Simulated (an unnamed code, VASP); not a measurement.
# In2O3: VASP beside the unnamed code, part 2 of 2

Aim: how closely do two programs agree when they are given the same cell, functional and k mesh? The cell is taken from a series of runs on this material, whose earlier steps may have relaxed, scaled, displaced or heated it; both programs get it as it stands.

VASP 6.6.1 and the unnamed code.

So far: The structure; VASP: G0W0 gap, LDA.

**3. The unnamed code: G0W0 gap, LDA**

Level of this step: the unnamed code beside VASP: G0W0 on Kohn-Sham DFT, plane waves, LDA (unnamed code).

The unnamed code runs on its default PAW (the set named soft_2) files.

The same cell, functional (in two slightly different forms) and mesh now go to the unnamed code, which takes its cutoff from its data sets.

Contents of input.yaml:

```yaml
crystal:
  lattice:
    - [2.7308911344, 1.5766807316, 4.7907172002]
    - [-2.7308911344, 1.5766807316, 4.7907172002]
    - [0.0, -3.1533614632, 4.7907172002]
  atoms:
    - { symbol: In, position: [0.3576777492, 0.3576777492, 0.3576777492] }
    - { symbol: In, position: [0.1423222508, 0.1423222508, 0.1423222508] }
    - { symbol: In, position: [0.6423222508, 0.6423222508, 0.6423222508] }
    - { symbol: In, position: [0.8576777492, 0.8576777492, 0.8576777492] }
    - { symbol: O, position: [0.5455329468, 0.9544670532, 0.25] }
    - { symbol: O, position: [0.25, 0.5455329468, 0.9544670532] }
    - { symbol: O, position: [0.9544670532, 0.25, 0.5455329468] }
    - { symbol: O, position: [0.4544670532, 0.0455329468, 0.75] }
    - { symbol: O, position: [0.75, 0.4544670532, 0.0455329468] }
    - { symbol: O, position: [0.0455329468, 0.75, 0.4544670532] }
kpoints:
  mp_grid: { grid: [4, 4, 4] }
hamiltonian:
  xc: lda
scf:
  occupations: { method: fixed }
gw:
  n_empty_bands: 315
  ecut_chi: 108
  qp_bands: [v3, c3]
  qp_kpoints: band_edges
  screening: { model: contour_deformation }
```

Run with:

```console
$ dft run input.yaml --threads 3 --pin off --max-ram 92160MiB --backend cuda --events-out ev --progress --plain --runs-dir out --devices 1 --max-vram 13GiB
```

Numbers of over 12 decimals in the logs are rounded to 6 here.

Output:

```text
GPUs: using 1 of 1 available (devices: 1).
Engine: dft, x86_64-unknown-linux-gnu
Pseudopotentials: kind: paw
Pseudopotential: In, paw, valence charge 13, recommended cutoff 420 eV (normal), In.paw
Pseudopotential: O, paw, valence charge 6, recommended cutoff 420 eV (normal), O.paw
Functional definition: SPW92
  exchange = slater_x
  correlation = pw_c
device memory: the entry about to start is reckoned to put 2.8 GiB on a device that reports 41.7 GiB free (of which the cap on the GPU budget leaves the run 13.0 GiB)
GPU FFT provider: cuFFT
GPU libraries: cuBLAS 13.8.2, cuFFT 12.4.0, cuSOLVER 12.3.4
Crystal: 10 atoms, lattice volume = 123.766 Å³
Basis set: ecut = 420 eV, 2417 PW (Γ)
Bands: 54, of which v1, the nominal top of the filled ones, is band 44 counted from 1 (43 counted from 0)
Symmetry: 12 space group operations
Space group: R-3c (ITA 167), of the structure as read, at distance tolerance 5.0e-5 Å
k-points: 13 of 64
Non-local potential: In, projectors of the file, l = 0: 2, l = 1: 2, l = 2: 2, l = 3: 2
Non-local potential: O, projectors of the file, l = 0: 2, l = 1: 2, l = 2: 1
PAW form: soft (Blöchl's): semilocal exchange-correlation on the pseudo side does not see the compensation charge
PAW frozen core: In, regenerated for the run's functional, and the local potential with it (the file was generated under x = pbe(κ = 0.804, μ = 0.219515), c = pbe(β = 0.066725))
PAW frozen core: O, regenerated for the run's functional, and the local potential with it (the file was generated under x = pbe(κ = 0.804, μ = 0.219515), c = pbe(β = 0.066725))
PAW one-centre angular grid: In, 590 points (default); XC on 64 Gauss nodes
PAW one-centre angular grid: O, 110 points (default); XC on 64 Gauss nodes
Initial density: superposition of atomic densities (neutral atoms: chi_scale 0, normalization atom), corrected by the library's trained network
Initial wavefunctions: pseudopotential atomic-orbital guess
GPU buffer pool allocated for 64000 grid points (all kernels)
GPU transforms: local potential and band sums: pruned to the plane-wave sphere, on 40×40×40
Functional: x = slater, c = lda
SCF iter   1: F=—  HF=-25161.486339 eV  |F-HF|=—  |Δ(HF+E_count)|=         —  Δρ=1.98e-2  dr2=4.07e-1  ethr=1.77e-3  ⟨swp⟩=4.9  Hψ=2508  notcnv=0  defer=100
preconditioner: auto → Resta (q_TF=auto, 2.578 Å⁻¹)  ε∞=4.7  [insulator: Δε(μ)=1.115 eV  Ē_g=16.174 eV  n_scr=32 (ndim 8)  ℏωp=31.3 eV  f_vac=0.017  ε∞_Penn≈4.7]
SCF iter   2: F=—  HF=-25161.372730 eV  |F-HF|=—  |Δ(HF+E_count)|=   1.14e-1  Δρ=5.33e-3  dr2=1.54e-2  ethr=4.62e-4  ⟨swp⟩=2.2  Hψ=1101  notcnv=0  defer=101
SCF iter   3: F=—  HF=-25161.367453 eV  |F-HF|=—  |Δ(HF+E_count)|=   5.28e-3  Δρ=2.14e-3  dr2=3.51e-3  ethr=1.75e-5  ⟨swp⟩=2.1  Hψ=1154  notcnv=0  defer=103
SCF iter   4: F=—  HF=-25161.366277 eV  |F-HF|=—  |Δ(HF+E_count)|=   1.18e-3  Δρ=4.57e-4  dr2=1.71e-4  ethr=3.99e-6  ⟨swp⟩=3.0  Hψ=1172  notcnv=0  defer=104
SCF iter   5: F=—  HF=-25161.366256 eV  |F-HF|=—  |Δ(HF+E_count)|=   2.10e-5  Δρ=7.49e-5  dr2=6.35e-6  ethr=1.94e-7  ⟨swp⟩=1.0  Hψ=635  notcnv=0  defer=67
SCF iter   6: F=—  HF=-25161.366257 eV  |F-HF|=—  |Δ(HF+E_count)|=   1.22e-6  Δρ=1.30e-5  dr2=2.73e-7  ethr=7.22e-9  ⟨swp⟩=2.6  Hψ=1101  notcnv=0  defer=67
SCF iter   7: F=-25161.366257 eV  HF=-25161.366257 eV  |F-HF|=2.15e-10  |Δ(HF+E_count)|=   1.39e-8  Δρ=2.20e-6  dr2=6.29e-9  ethr=1.14e-10  ⟨swp⟩=9.1  Hψ=2438  notcnv=0
SCF 1 converged in 7 iterations: F = -25161.366257 eV  dr2 = 6.29e-9
  greatest PAW one-centre occupation: 0.991 electrons in one spin orbital (limit 2), on the In atom at site 2 (counted from 0), in its partial waves of l = 2
device memory: the entry about to start is reckoned to put 3.6 GiB on a device that reports 38.9 GiB free (of which the cap on the GPU budget leaves the run 13.0 GiB)
NSCF: frozen V_eff on 13 k-points
the band table was solved once the SCF had ended and its energy, with any forces and stress, was formed, with the checks that follow a solve (2611 applications of the Hamiltonian). They found nothing against the state; the energy, forces and stress were not computed again (output.eigenvalues in the input reference)
device memory: the entry about to start is reckoned to put 4.5 GiB on a device that reports 39.6 GiB free (of which the cap on the GPU budget leaves the run 13.0 GiB)
NSCF: frozen V_eff on 13 k-points
G₀W₀ screening: q 1/13
[... further progress lines ...]
device memory: the entry about to start is reckoned to put 0.8 GiB on a device that reports 38.4 GiB free (of which the cap on the GPU budget leaves the run 13.0 GiB)
NSCF: frozen V_eff on 1 k-points
device memory: the entry about to start is reckoned to put 0.8 GiB on a device that reports 38.5 GiB free (of which the cap on the GPU budget leaves the run 13.0 GiB)
NSCF: frozen V_eff on 1 k-points
[...]
k-point 1: bands = [... 40 lower, 8.4759, 8.4887, 8.7116, 8.8826, 11.7621, 14.8669, 14.8706, 15.4876, ... 6 higher]
  k-point 2: bands = [... 40 lower, 8.1426, 8.1426, 8.8270, 8.8270, 13.8647, 13.8647, 14.7382, 14.7382, ... 6 higher]
  k-point 12: bands = [... 40 lower, 8.6931, 8.6931, 8.6931, 8.6931, 13.3004, 13.3004, 16.0685, 16.0685, ... 6 higher]
--- G₀W₀: contour deformation, 7 samples at zero and on the imaginary axis and 3 off it, 64 q-points, 315 empty bands' worth ---
  eigenvalues of the whole cell's RPA ε∞ on this k-mesh (on a slab, of 1 + 4πα/V) = 4.9840, 5.2111, 5.2111; static W/v taken at q = 0 is 0.194654
  bands read: the sum over 359 bands ends inside a degenerate multiplet in 4 slots, whose members it reads at an even weight; the widest, k=12: bands 359 to 362 (counted from 1) at 1/4 each
  gw.qp_kpoints: band_edges: 13 of 13 stored k-points solved, in 1 pass; an edge of the gap read off the rows below is read off those points alone
  `?` marks the rows in doubt; gw_qp.tsv's column doubts and the gw_qp event give each row's grounds
    ik  band        ε_KS         Σx   Σc(E_QP)       V_xc       Z   E_QP_lin       E_QP  E_QP is
     0    42      8.6110   -26.6643     4.6534   -21.6373  0.7421     8.2346     8.2375  root
     0    43      8.8618   -27.6946     4.4652   -22.8719  0.7492     8.5020     8.5044  root
     0    44      8.8618   -27.6946     4.4652   -22.8719  0.7492     8.5020     8.5044  root
     0    45     10.1811   -12.6803    -3.3014   -16.8274  0.8181    11.0367    11.0267  root
     0    46     14.2989    -9.3851    -4.4113   -14.9145  0.8103    15.4458    15.4170  root
     0    47     15.1242   -13.2016    -4.5774   -19.2904  0.7904    16.6851    16.6356  root
     1    42      8.4887   -26.9941     4.4546   -22.1615  0.7470     8.1079     8.1107  root
     1    43      8.7116   -26.7823     4.7376   -21.6615  0.7409     8.3254     8.3284  root
     1    44      8.8826   -26.9686     4.7189   -21.8794  0.7420     8.5095     8.5122  root
     1    45     11.7621   -14.4967    -2.9666   -18.4369  0.7984    12.7519    12.7357  root
     1    46     14.8669   -12.6935    -4.4958   -18.6152  0.7957    16.3355    16.2927  root
     1    47     14.8706   -11.4058    -4.4724   -17.1509  0.7932    16.1996    16.1432  root
     2    42      8.1426   -26.4573     4.5314   -21.5416  0.7422     7.7551     7.7584  root
     2    43      8.8270   -26.9928     4.7030   -21.9126  0.7424     8.4469     8.4498  root
     2    44      8.8270   -26.9928     4.7030   -21.9126  0.7424     8.4469     8.4498  root
     2    45     13.8647   -13.8404    -3.8592   -18.9205  0.7852    15.1302    15.0856  root
     2    46     13.8647   -13.8404    -3.8592   -18.9205  0.7852    15.1302    15.0856  root
     2    47     14.7382   -11.7654    -4.4975   -17.5569  0.7995    16.0938    16.0321  root
     3    42      8.5938   -27.0913     4.5776   -22.1279  0.7452     8.2051     8.2081  root
     3    43      8.6279   -26.5551     4.7744   -21.3805  0.7397     8.2243     8.2277  root
     3    44      8.8383   -27.4535     4.5188   -22.5852  0.7472     8.4864     8.4888  root
     3    45     12.0774   -14.6238    -3.0211   -18.6507  0.7956    13.1016    13.0832  root
     3    46     14.8859   -11.3778    -4.4481   -17.0891  0.7923    16.2031    16.1491  root
     3    47     14.9455   -12.8198    -4.5217   -18.7765  0.7935    16.4237    16.3804  root
[...]
5    47     14.7949   -12.7535    -4.4250   -18.4871  0.7878    16.1699    16.1034  root ?
[...]
6    47     15.3371   -11.6850    -4.5862   -17.5753  0.7859    16.7115    16.6411  root ?
[...]
11    46     14.4917   -13.5556    -4.2099   -19.0653  0.7843    15.8524    15.7915  root
    11    47     14.8117   -12.7496    -4.3215   -18.3535  0.7837    16.1517    16.0940  root
    12    42      8.6931   -27.0125     4.6046   -22.0342  0.7437     8.3166     8.3194  root
    12    43      8.6931   -27.0125     4.6046   -22.0342  0.7437     8.3166     8.3194  root
    12    44      8.6931   -27.0125     4.6046   -22.0342  0.7437     8.3166     8.3194  root
    12    45     13.3004   -13.2958    -3.6562   -18.0709  0.7929    14.4502    14.4192  root
    12    46     13.3004   -13.2958    -3.6562   -18.0709  0.7929    14.4502    14.4192  root
    12    47     16.0685   -13.4632    -4.9682   -20.0031  0.7718    17.7054    17.6403  root
```

Run time: 31 s. Hardware: 1 × NVIDIA H100 80GB HBM3 (shared by up to 6 runs) with 3 threads of AMD EPYC 7R13 (Zen 3), shared host; peak memory 1.6 GiB.

Reading the cycles: dr2 is the Hartree energy of the density residual (eV), the measure of convergence; HF is the Harris–Foulkes estimate of the energy, which meets the free energy F at convergence.

**4. Differences**

Known differences besides the potentials themselves: the two LDA forms differ slightly; fixed occupations in the unnamed code, narrow Gaussian smearing in VASP; the cutoff is 420 eV in the unnamed code and 440 eV in VASP; VASP's log shows a relativistic correction to its local exchange, the unnamed code's none; the unnamed code integrates over frequency by contour deformation, VASP on a grid of NOMEGA points; the unnamed code's G0W0 levels solve the quasiparticle equation, VASP's are linearised. Total energies have different zeros and are not compared.

The two programs side by side:

| quantity | unnamed code | VASP | difference |
| --- | --- | --- | --- |
| G0W0 gap on the mesh (eV) | 2.51 | 2.47 | +0.04 |
| Kohn-Sham gap under it (eV) | 1.30 | 1.32 | -0.02 |

**5. Results**

- difference in G0W0 gap on the mesh (G0W0 gap, LDA): 0.044 eV

In words: The difference in G0W0 gap on the mesh is 0.044 eV (G0W0 gap, LDA). How closely two codes agree says nothing of how well the functional describes the real material.

[Lines on the potential files, build, host, timing and source positions are cut from VASP's logs without a mark.]

[Logs are printed without paths, hosts, clocks, repeated set-up lines and the standing remarks that a program may print on its own settings, such as how far it seeks lower states.]

[Hosts, paths, dates, database ids (printed as entryN), source tags and the programs' standing remarks are cut or masked in the printed files.]
